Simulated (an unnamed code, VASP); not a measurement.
**Gd2ZrN3 in VASP and in the unnamed code**

File INCAR:

```
SYSTEM = Gd2ZrN3
PREC     = Accurate       ! precision mode
ENCUT    = 520            ! plane-wave cutoff, eV
EDIFF    = 1E-7           ! SCF threshold, eV
ISMEAR   = 0              ! smearing method
SIGMA    = 0.2            ! smearing width, eV
LREAL    = .FALSE.        ! projectors in reciprocal space
LASPH    = .TRUE.         ! aspherical terms in the spheres
NELM     = 150            ! most SCF steps
ALGO     = Normal         ! electronic algorithm
ISIF     = 2              ! what is computed and relaxed
LWAVE    = .FALSE.        ! write WAVECAR
LCHARG   = .FALSE.        ! write CHGCAR
ISPIN    = 2              ! spin polarisation
MAGMOM   = 7.5 7.5 7.5 7.5 0 0 0 0 0 0 0 0 ! initial moments
LORBIT   = 11             ! projections on sites
LMAXMIX  = 6              ! l up to which the mixer works
GGA      = PE             ! functional
NBANDS   = 79             ! bands
```

Contents of KPOINTS:

```
regular mesh
0
G
  6 6 2
  0 0 0
```

Contents of POSCAR:

```
Gd2ZrN3
1.0
    3.4021022488      0.0000000000      0.0000000000
   -1.7010511244      2.9463069737      0.0000000000
    0.0000000000      0.0000000000     16.9097401363
Gd Zr N
4 2 6
Direct
    0.6666666667      0.3333333333      0.3353326106
    0.6666666667      0.3333333333      0.8353326106
    0.3333333333      0.6666666667      0.1646673894
    0.3333333333      0.6666666667      0.6646673894
    1.0000000000      0.0000000000      0.0000000000
    1.0000000000      0.0000000000      0.5000000000
    0.3333333333      0.6666666667      0.4265611931
    0.3333333333      0.6666666667      0.9265611931
    0.6666666667      0.3333333333      0.0734388069
    0.6666666667      0.3333333333      0.5734388069
    1.0000000000      1.0000000000      0.2500000000
    1.0000000000      1.0000000000      0.7500000000
```

Input for the unnamed code:

```yaml
crystal:
  lattice:
    - [3.4021022488, 0.0, 0.0]
    - [-1.7010511244, 2.9463069737, 0.0]
    - [0.0, 0.0, 16.9097401363]
  atoms:
    - { symbol: Gd, position: [0.6666666667, 0.3333333333, 0.3353326106], spin: 7.5 }
    - { symbol: Gd, position: [0.6666666667, 0.3333333333, 0.8353326106], spin: 7.5 }
    - { symbol: Gd, position: [0.3333333333, 0.6666666667, 0.1646673894], spin: 7.5 }
    - { symbol: Gd, position: [0.3333333333, 0.6666666667, 0.6646673894], spin: 7.5 }
    - { symbol: Zr, position: [1.0, 0.0, 0.0] }
    - { symbol: Zr, position: [1.0, 0.0, 0.5] }
    - { symbol: "N", position: [0.3333333333, 0.6666666667, 0.4265611931] }
    - { symbol: "N", position: [0.3333333333, 0.6666666667, 0.9265611931] }
    - { symbol: "N", position: [0.6666666667, 0.3333333333, 0.0734388069] }
    - { symbol: "N", position: [0.6666666667, 0.3333333333, 0.5734388069] }
    - { symbol: "N", position: [1.0, 1.0, 0.25] }
    - { symbol: "N", position: [1.0, 1.0, 0.75] }
basis:
  ecutwfc: 420
kpoints:
  mp_grid: { grid: [6, 6, 2] }
hamiltonian:
  xc: pbe
scf:
  occupations: { method: gaussian, width: 0.2 }
  lower_state_search: "off"
output:
  forces: true
  stress: true
  eigenvalues: true
  populations: true
magnetization:
  spin_polarized: true
```

Alike in both runs: task single point; functional PBE; k mesh 6 × 6 × 2; occupations gaussian, width 0.2 eV; collinear spin.

|  | VASP | unnamed code |
| --- | --- | --- |
| version | VASP 6.6.1 | unnamed code |
| potentials or method | VASP PAW PBE potentials, release 64 (Gd, Zr_sv, N) | scalar-relativistic, plane waves, PAW |
| plane-wave cutoff (eV) | 520 | 420 |
| valence electrons in the cell | 126 | 126 |

The unnamed code gave:

```
gap on the k mesh at the Fermi level (eV)                     : none
pressure (GPa)                                                : 0.0
traceless stress, the component that is largest in VASP (GPa) : -0.12
rms of the force components (eV/Å)                            : 0.012
net moment per atom (μB)                                      : 2.31
size of the moment on the site where the two differ most (μB) : 6.82
```

Which values does VASP return?

gap on the k mesh at the Fermi level (eV): none; pressure (GPa): 0.1; traceless stress, the component that is largest in VASP (GPa): -0.14; rms of the force components (eV/Å): 0.010; net moment per atom (μB): 2.31; size of the moment on the site where the two differ most (μB): 6.77.

Site moments also hang on the region over which each program counts them. Atom by atom the forces differ by 0.003 eV/Å (rms over components). A gap of «none» marks a metal or a gap that the smearing closes.

Neither program's run includes spin-orbit coupling. Noted on VASP's run: too few bands were computed for a metal, which may touch its energy and stress.

Cost of the runs:

|  | VASP | unnamed code |
| --- | --- | --- |
| wall time | not given | 19 s |
| run on | 1 core | 1 thread |
| processor | virtual AMD Turin | AMD EPYC 9R45 (Zen 5) |
| launch command | `mpirun -np 1 vasp_std > vasp.out` | `dft run input.yaml --threads 1 --pin off --max-ram 2560MiB --backend cpu --events-out ev --progress --plain --runs-dir out` |

Each time is that of a single run on a shared host, so it is rough. A time includes anything else that the run computed. The unnamed code was a development build.

Follow-up:

There is a warning in the output of the VASP run above:

```
Your highest band is occupied at some k-points! Unless you are
performing a calculation for an insulator or semiconductor, without
unoccupied bands, you have included TOO FEW BANDS!! Please increase
the parameter NBANDS in file INCAR to ensure that the highest band
is unoccupied at all k-points. It is always recommended to include
a few unoccupied bands to accelerate the convergence of
molecular-dynamics runs (even for insulators or semiconductors),
since the presence of unoccupied bands improves wavefunction
prediction and helps to suppress 'band-crossings'.
```

With 79 bands the highest one wasn't always empty. A run without an empty band can't tell whether further states should be occupied, and if they should, its results are off.

The run was repeated with this line in the INCAR, and nothing else changed:

```
NBANDS = 111
```

The warning no longer appears.

|  | first run | second run |
| --- | --- | --- |
| size of the cell's net moment (μB) | 27.76 | 27.76 |
| largest force on an atom (eV/Å) | 0.027 | 0.025 |

Here the changes are small in absolute terms, which could only be known by checking.

Both runs used VASP 6.6.1, the later one in a build with local bug fixes.
